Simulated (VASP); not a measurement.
# BP (R3m) in VASP: further runs, part 2 of 2

VASP 6.6.1. Earlier steps stand in the parts before.

**3. Dielectric tensor, r2SCAN (epitaxial 111 strain +3.0%)**

INCAR reads:

```
PREC = Accurate
ENCUT = 520
EDIFF = 1E-8
ISMEAR = 0
SIGMA = 0.01
LREAL = F
LASPH = T
NELM = 60
ALGO = Normal
ISIF = 2
LWAVE = F
LCHARG = F
METAGGA = R2SCAN
LMIXTAU = T
LCALCEPS = T
```

KPOINTS reads:

```
regular mesh
0
Gamma
  8 8 8
```

POSCAR reads:

```
BP
1.0
   -0.0529273656      2.2834377734      2.2834377734
    2.2834377734     -0.0529273656      2.2834377734
    2.2834377734      2.2834377734     -0.0529273656
B P
1 1
Direct
   -0.0007681700     -0.0007681700     -0.0007681700
    0.2507681700      0.2507681700      0.2507681700
```

Potentials or basis: VASP PAW PBE potentials, release 64 (B, P).

Launch:

```sh
$ cat potpaw_PBE.64/B/POTCAR potpaw_PBE.64/P/POTCAR > POTCAR
$ mpirun -np 1 vasp_std > vasp.out
```

OUTCAR:

```text
PREC = Accurate
   ENCUT = 520
   EDIFF = 1E-8
   ISMEAR = 0
   LREAL = F
   LASPH = T
   NELM = 60
   ISIF = 2
   METAGGA = R2SCAN

 ion  position               nearest neighbor table
   1  0.999  0.999  0.999-   2 1.97   2 2.01   2 2.01   2 2.01
   2  0.251  0.251  0.251-   1 1.97   1 2.01   1 2.01   1 2.01

  LATTYP: Found a trigonal (rhomboedric) cell.
 ALAT       =     3.2297023758
 COS(alpha) =     0.4766931387

  Lattice vectors:

 A1 = (  -0.0529273656,   2.2834377734,   2.2834377734)
 A2 = (   2.2834377734,  -0.0529273656,   2.2834377734)
 A3 = (   2.2834377734,   2.2834377734,  -0.0529273656)

Analysis of symmetry for initial positions (statically):
=====================================================================
 Subroutine PRICEL returns:
 Original cell was already a primitive cell.

 Routine SETGRP: Setting up the symmetry group for a
[... 461 lines left out ...]
  y     0.02818     0.04305     0.02818     0.03516     0.03516    -0.03578
  z     0.02818     0.02818     0.04305    -0.03578     0.03516     0.03516

 PIEZOELECTRIC TENSOR (including local field effects) (C/m^2)
          XX          YY          ZZ          XY          YZ          ZX
  --------------------------------------------------------------------------------
  x     0.02799     0.01833     0.01833     0.02286    -0.02327     0.02286
  y     0.01833     0.02799     0.01833     0.02286     0.02286    -0.02327
  z     0.01833     0.01833     0.02799    -0.02327     0.02286     0.02286

 BORN EFFECTIVE CHARGES (including local field effects) (in |e|, cummulative output)
 ---------------------------------------------------------------------------------
 ion    1
    1    -0.26013    -0.02570    -0.02570
    2    -0.02570    -0.26013    -0.02570
    3    -0.02570    -0.02570    -0.26013
 ion    2
    1     0.26013     0.02570     0.02570
    2     0.02570     0.26013     0.02570
    3     0.02570     0.02570     0.26013

  FORCE on cell =-STRESS in cart. coord.  units (eV):
  Direction    XX          YY          ZZ          XY          YZ          ZX
  --------------------------------------------------------------------------------------
  -------------------------------------------------------------------------------------
  Total       -1.3187447     -1.3187447     -1.3187447      0.6283917      0.6283917      0.6283917
  in kB      -85.7498380    -85.7498380    -85.7498380     40.8604360     40.8604360     40.8604360
  external PRESSURE =     -85.7498380 kB  Pullay stress =       0.0000000 kB

 VOLUME and BASIS-vectors are now :
 -----------------------------------------------------------------------------
  energy-cutoff  :      520.00
  volume of cell :       24.64
      direct lattice vectors                 reciprocal lattice vectors
    -0.052927366  2.283437773  2.283437773    -0.211498342  0.216516947  0.216516947
     2.283437773 -0.052927366  2.283437773     0.216516947 -0.211498342  0.216516947
     2.283437773  2.283437773 -0.052927366     0.216516947  0.216516947 -0.211498342

 POSITION                                       TOTAL-FORCE (eV/Angst)
 -----------------------------------------------------------------------------------
      4.51048      4.51048      4.51048         0.002014      0.002014      0.002014
      1.13195      1.13195      1.13195        -0.002014     -0.002014     -0.002014
 -----------------------------------------------------------------------------------
    total drift:                               -0.000085     -0.000085     -0.000085

  FREE ENERGIE OF THE ION-ELECTRON SYSTEM (eV)
  ---------------------------------------------------
  free  energy   TOTEN  =       -17.2498489672 eV

  energy  without entropy=      -17.2498489672  energy(sigma->0) =      -17.24984897
```

OSZICAR:

```text
N       E                     dE             d eps       ncg     rms          rms(c)
DAV:   1     0.447655018446E+01    0.44766E+01   -0.40791E+03  1040   0.916E+02
DAV:   2    -0.187887567338E+02   -0.23265E+02   -0.22028E+02  1640   0.110E+02
DAV:   3    -0.190453354987E+02   -0.25658E+00   -0.25658E+00  1176   0.154E+01
[... 13 lines left out ...]
DMP:  11    -0.172498488834E+02   -0.67758E-07   -0.49211E-07  1200   0.669E-07   0.108E-06
DMP:  12    -0.172498489221E+02   -0.38681E-07   -0.30178E-07  1200   0.405E-07   0.672E-07
DMP:  13    -0.172498489462E+02   -0.24103E-07   -0.17432E-07  1200   0.211E-07   0.432E-07
DMP:  14    -0.172498489599E+02   -0.13681E-07   -0.92615E-08  1200   0.106E-07   0.241E-07
DMP:  15    -0.172498489672E+02   -0.72515E-08   -0.50574E-08  1200   0.592E-08   0.129E-07
   1 F= -.17249849E+02 E0= -.17249849E+02  d E =-.113993E-44
```

It took 24 min on 1 thread of Oxide Virtual Turin-like, shared host; peak memory 0.22 GiB.

Results:

```
Band gap on the k mesh                  : 1.37 eV (least direct gap 3.24 eV)
Electronic dielectric tensor (diagonal) : 8.71
Born charges (mean of the diagonal)     : B -0.26; P +0.26 e
```

Electronic dielectric tensor:
```
 8.71 -0.14 -0.14
-0.14  8.71 -0.14
-0.14 -0.14  8.71
```

Born effective charge tensors (e):
atom 1, B
```
-0.26 -0.03 -0.03
-0.03 -0.26 -0.03
-0.03 -0.03 -0.26
```
atom 2, P
```
0.26 0.03 0.03
0.03 0.26 0.03
0.03 0.03 0.26
```

Dipole moments of the cell (e·Å, modulo the quantum; the electronic one includes what the last applied field induces): ionic 5.649, 5.649, 5.649; electronic 0.000, 0.000, 0.011

Caveat: the cell differs from its parent crystal (epitaxial 111 strain +3.0%); the PAW data sets were made with another functional, which shifts forces and pressure a little. A k mesh can miss the band edges.

**4. Dielectric tensor, r2SCAN (epitaxial 111 strain +4.0%)**

INCAR reads:

```
PREC     = Accurate       # precision mode
ENCUT    = 520            # plane-wave cutoff, eV
EDIFF    = 1E-8           # SCF threshold, eV
ISMEAR   = 0              # smearing method
SIGMA    = 0.01           # smearing width, eV
LREAL    = F              # projectors in reciprocal space
LASPH    = T              # aspherical terms in the spheres
NELM     = 60             # most SCF steps
ALGO     = Normal         # electronic algorithm
ISIF     = 2              # what is computed and relaxed
LWAVE    = F              # write WAVECAR
LCHARG   = F              # write CHGCAR
METAGGA  = R2SCAN         # meta-GGA
LMIXTAU  = T            
LCALCEPS = T
```

KPOINTS reads:

```
Automatic mesh
0
Gamma
  8 8 8
```

POSCAR reads:

```
BP
1.0
   -0.0703277357      2.2887205599      2.2887205599
    2.2887205599     -0.0703277357      2.2887205599
    2.2887205599      2.2887205599     -0.0703277357
B P
1 1
Direct
   -0.0009668948     -0.0009668948     -0.0009668948
    0.2509668948      0.2509668948      0.2509668948
```

Potentials or basis: VASP PAW PBE potentials, release 64 (B, P).

Launch:

```sh
$ cat potpaw_PBE.64/B/POTCAR potpaw_PBE.64/P/POTCAR > POTCAR
$ mpirun -np 1 vasp_std > vasp.out
```

OUTCAR:

```text
PREC = Accurate
   ENCUT = 520
   EDIFF = 1E-8
   ISMEAR = 0
   LREAL = F
   LASPH = T
   NELM = 60
   ISIF = 2
   METAGGA = R2SCAN

 ion  position               nearest neighbor table
   1  0.999  0.999  0.999-   2 1.97   2 2.03   2 2.03   2 2.03
   2  0.251  0.251  0.251-   1 1.97   1 2.03   1 2.03   1 2.03

  LATTYP: Found a trigonal (rhomboedric) cell.
 ALAT       =     3.2375036051
 COS(alpha) =     0.4690505898

  Lattice vectors:

 A1 = (  -0.0703277357,   2.2887205599,   2.2887205599)
 A2 = (   2.2887205599,  -0.0703277357,   2.2887205599)
 A3 = (   2.2887205599,   2.2887205599,  -0.0703277357)

Analysis of symmetry for initial positions (statically):
=====================================================================
 Subroutine PRICEL returns:
 Original cell was already a primitive cell.

 Routine SETGRP: Setting up the symmetry group for a
 trigonal (rhombohedral) supercell.

 Subroutine GETGRP returns: Found  6 space group operations
 (whereof  6 operations were pure point group operations)
 out of a pool of 12 trial point group operations.

The static configuration has the point symmetry C_3v.

Analysis of symmetry for dynamics (positions and initial velocities):
=====================================================================
 Subroutine PRICEL returns:
 Original cell was already a primitive cell.

 Routine SETGRP: Setting up the symmetry group for a
 trigonal (rhombohedral) supercell.

 Subroutine GETGRP returns: Found  6 space group operations
 (whereof  6 operations were pure point group operations)
 out of a pool of 12 trial point group operations.

The dynamic configuration has the point symmetry C_3v.
[... 409 lines left out ...]
  band No.  band energies     occupation
      1      -7.3342      2.00000
      2       0.6670      2.00000
      3       3.7912      2.00000
      4       5.4055      2.00000
      5   10000.0000      0.00000
      6   10000.0000      0.00000
      7   10000.0000      0.00000
      8   10000.0000      0.00000

 [... further k-points ...]

------------------------ aborting loop because EDIFF is reached ----------------------------------------

            Ionic dipole moment: p[ion]=(     5.64261     5.64261     5.64261 ) |e| Angst

 Total electronic dipole moment: p[elc]=(     0.00021     0.00021     0.01122 ) |e| Angst

 MACROSCOPIC STATIC DIELECTRIC TENSOR (including local field effects)
 ------------------------------------------------------
           8.751039    -0.190562    -0.190562
          -0.190562     8.751039    -0.190562
          -0.190562    -0.190562     8.751039
 ------------------------------------------------------

 PIEZOELECTRIC TENSOR (including local field effects) (e Angst)
          XX          YY          ZZ          XY          YZ          ZX
  --------------------------------------------------------------------------------
  x     0.05550     0.04043     0.04043     0.04706    -0.08123     0.04706
  y     0.04043     0.05550     0.04043     0.04706     0.04706    -0.08123
  z     0.04043     0.04043     0.05550    -0.08123     0.04706     0.04706

 PIEZOELECTRIC TENSOR (including local field effects) (C/m^2)
          XX          YY          ZZ          XY          YZ          ZX
  --------------------------------------------------------------------------------
  x     0.03545     0.02583     0.02583     0.03006    -0.05189     0.03006
  y     0.02583     0.03545     0.02583     0.03006     0.03006    -0.05189
  z     0.02583     0.02583     0.03545    -0.05189     0.03006     0.03006

 BORN EFFECTIVE CHARGES (including local field effects) (in |e|, cummulative output)
 ---------------------------------------------------------------------------------
 ion    1
    1    -0.19957    -0.03488    -0.03488
    2    -0.03488    -0.19957    -0.03488
    3    -0.03488    -0.03488    -0.19957
 ion    2
    1     0.19957     0.03488     0.03488
    2     0.03488     0.19957     0.03488
    3     0.03488     0.03488     0.19957

  FORCE on cell =-STRESS in cart. coord.  units (eV):
  Direction    XX          YY          ZZ          XY          YZ          ZX
  --------------------------------------------------------------------------------------
  -------------------------------------------------------------------------------------
  Total       -1.6892396     -1.6892396     -1.6892396      0.8153973      0.8153973      0.8153973
  in kB     -107.9020472   -107.9020472   -107.9020472     52.0844065     52.0844065     52.0844065
  external PRESSURE =    -107.9020472 kB  Pullay stress =       0.0000000 kB

 VOLUME and BASIS-vectors are now :
 -----------------------------------------------------------------------------
  energy-cutoff  :      520.00
  volume of cell :       25.08
      direct lattice vectors                 reciprocal lattice vectors
    -0.070327736  2.288720560  2.288720560    -0.208642672  0.215257085  0.215257085
     2.288720560 -0.070327736  2.288720560     0.215257085 -0.208642672  0.215257085
     2.288720560  2.288720560 -0.070327736     0.215257085  0.215257085 -0.208642672

 POSITION                                       TOTAL-FORCE (eV/Angst)
 -----------------------------------------------------------------------------------
      4.50276      4.50276      4.50276         0.002508      0.002508      0.002508
      1.13114      1.13114      1.13114        -0.002508     -0.002508     -0.002508
 -----------------------------------------------------------------------------------
    total drift:                               -0.000074     -0.000074     -0.000074

  FREE ENERGIE OF THE ION-ELECTRON SYSTEM (eV)
  ---------------------------------------------------
  free  energy   TOTEN  =       -17.2071718420 eV

  energy  without entropy=      -17.2071718420  energy(sigma->0) =      -17.20717184
```

OSZICAR:

```text
N       E                     dE             d eps       ncg     rms          rms(c)
DAV:   1     0.532533797736E+01    0.53253E+01   -0.41758E+03  1040   0.923E+02
DAV:   2    -0.186545558889E+02   -0.23980E+02   -0.23057E+02  1616   0.110E+02
DAV:   3    -0.189837703937E+02   -0.32921E+00   -0.32921E+00  1184   0.164E+01
[... 13 lines left out ...]
DMP:  11    -0.172071717537E+02   -0.71423E-07   -0.51586E-07  1200   0.696E-07   0.114E-06
DMP:  12    -0.172071717946E+02   -0.40899E-07   -0.31570E-07  1200   0.420E-07   0.711E-07
DMP:  13    -0.172071718200E+02   -0.25366E-07   -0.18164E-07  1200   0.218E-07   0.454E-07
DMP:  14    -0.172071718343E+02   -0.14384E-07   -0.96924E-08  1200   0.111E-07   0.253E-07
DMP:  15    -0.172071718420E+02   -0.76442E-08   -0.53456E-08  1200   0.624E-08   0.137E-07
   1 F= -.17207172E+02 E0= -.17207172E+02  d E =-.542626E-44
```

It took 28 min on 1 thread of Oxide Virtual Turin-like, shared host; peak memory 0.22 GiB.

What came out:

- Band gap on the k mesh: 1.32 eV (least direct gap 3.13 eV)
- Electronic dielectric tensor (diagonal): 8.75
- Born charges (mean of the diagonal): B -0.20; P +0.20 e

Levels at points of the mesh, in eV from the valence-band top:
| k point | band 1 | band 2 | band 3 | band 4 | band 5 | band 6 | band 7 | band 8 |
| --- | --- | --- | --- | --- | --- | --- | --- | --- |
| (0.00, 0.00, 0.00) | -15.78 | -0.24 | -0.24 | 0.00 | 3.13 | 3.13 | 3.74 | 6.92 |
| (0.50, 0.00, 0.00) | -12.68 | -9.15 | -1.85 | -1.79 | 3.71 | 4.67 | 5.20 | 10.59 |
| (0.50, 0.50, 0.00) | -11.00 | -8.91 | -4.47 | -3.98 | 1.32 | 2.02 | 11.97 | 12.28 |
| (0.50, 0.50, 0.50) | -12.18 | -9.14 | -2.23 | -2.23 | 2.91 | 4.59 | 4.59 | 10.13 |

Electronic dielectric tensor:
```
 8.75 -0.19 -0.19
-0.19  8.75 -0.19
-0.19 -0.19  8.75
```

Born effective charge tensors (e):
atom 1, B
```
-0.20 -0.03 -0.03
-0.03 -0.20 -0.03
-0.03 -0.03 -0.20
```
atom 2, P
```
0.20 0.03 0.03
0.03 0.20 0.03
0.03 0.03 0.20
```

Dipole moments of the cell (e·Å, modulo the quantum; the electronic one includes what the last applied field induces): ionic 5.643, 5.643, 5.643; electronic 0.000, 0.000, 0.011

Caveat: the cell differs from its parent crystal (epitaxial 111 strain +4.0%); the PAW data sets were made with another functional, which shifts forces and pressure a little. A k mesh can miss the band edges.

**5. Overview**

| cell | gap on the mesh (eV) |
| --- | --- |
| a = 3.222 Å, angles 61.0°, 2 atoms | 1.40 |
| a = 3.230 Å, angles 61.5°, 2 atoms | 1.37 |
| a = 3.238 Å, angles 62.0°, 2 atoms | 1.32 |

Alike in all rows: task dielectric tensor; level r2SCAN; potentials or basis VASP PAW PBE potentials, release 64 (B, P); no spin polarisation; k mesh 8 × 8 × 8; cutoff (eV) 520; smearing gaussian 0.01 eV.

Caveats: the PAW data sets were made with another functional, which shifts forces and pressure a little.

Total energies depend on the potentials used, so only differences within one code and one set of settings carry meaning.

A second look at the settings:

The output of some of the VASP runs behind these results holds a warning:

```
One or more components of EFIELD_PEAD are too large for comfort. In
all probability, you are too near to the onset of Zener tunneling.
Possible SOLUTIONS:
) Choose a smaller electric field.
) Use a less dense grid of k-points.
```

The finite field is too strong for this gap and k mesh. Near the onset of Zener tunnelling the polarised state is no longer stable, and the response needn't be linear. A weaker field also needs a tight EDIFF, as the signal shrinks with it.

The runs in the next table were repeated with the change shown and all else as before. The warning no longer appears. No other runs are compared here.

| run | change | quantity | first run | second run |
| --- | --- | --- | --- | --- |
| BP, r2SCAN, 8×8×8 mesh, input cell of 12.32 Å³ per atom | EFIELD_PEAD default → 0.002 0.002 0.002 | largest Born charge in size, mean of the diagonal (e) | 0.26 | 0.25 |
| BP, r2SCAN, 8×8×8 mesh, input cell of 12.54 Å³ per atom | EFIELD_PEAD default → 0.002 0.002 0.002 | largest Born charge in size, mean of the diagonal (e) | 0.20 | 0.19 |

The changes in the table are small in absolute terms, which could only be known by checking.

All runs used VASP 6.6.1, the later ones in a build with local bug fixes. The second runs took 9.1 min to 13 min each on one core of an Intel Xeon, on a shared host.
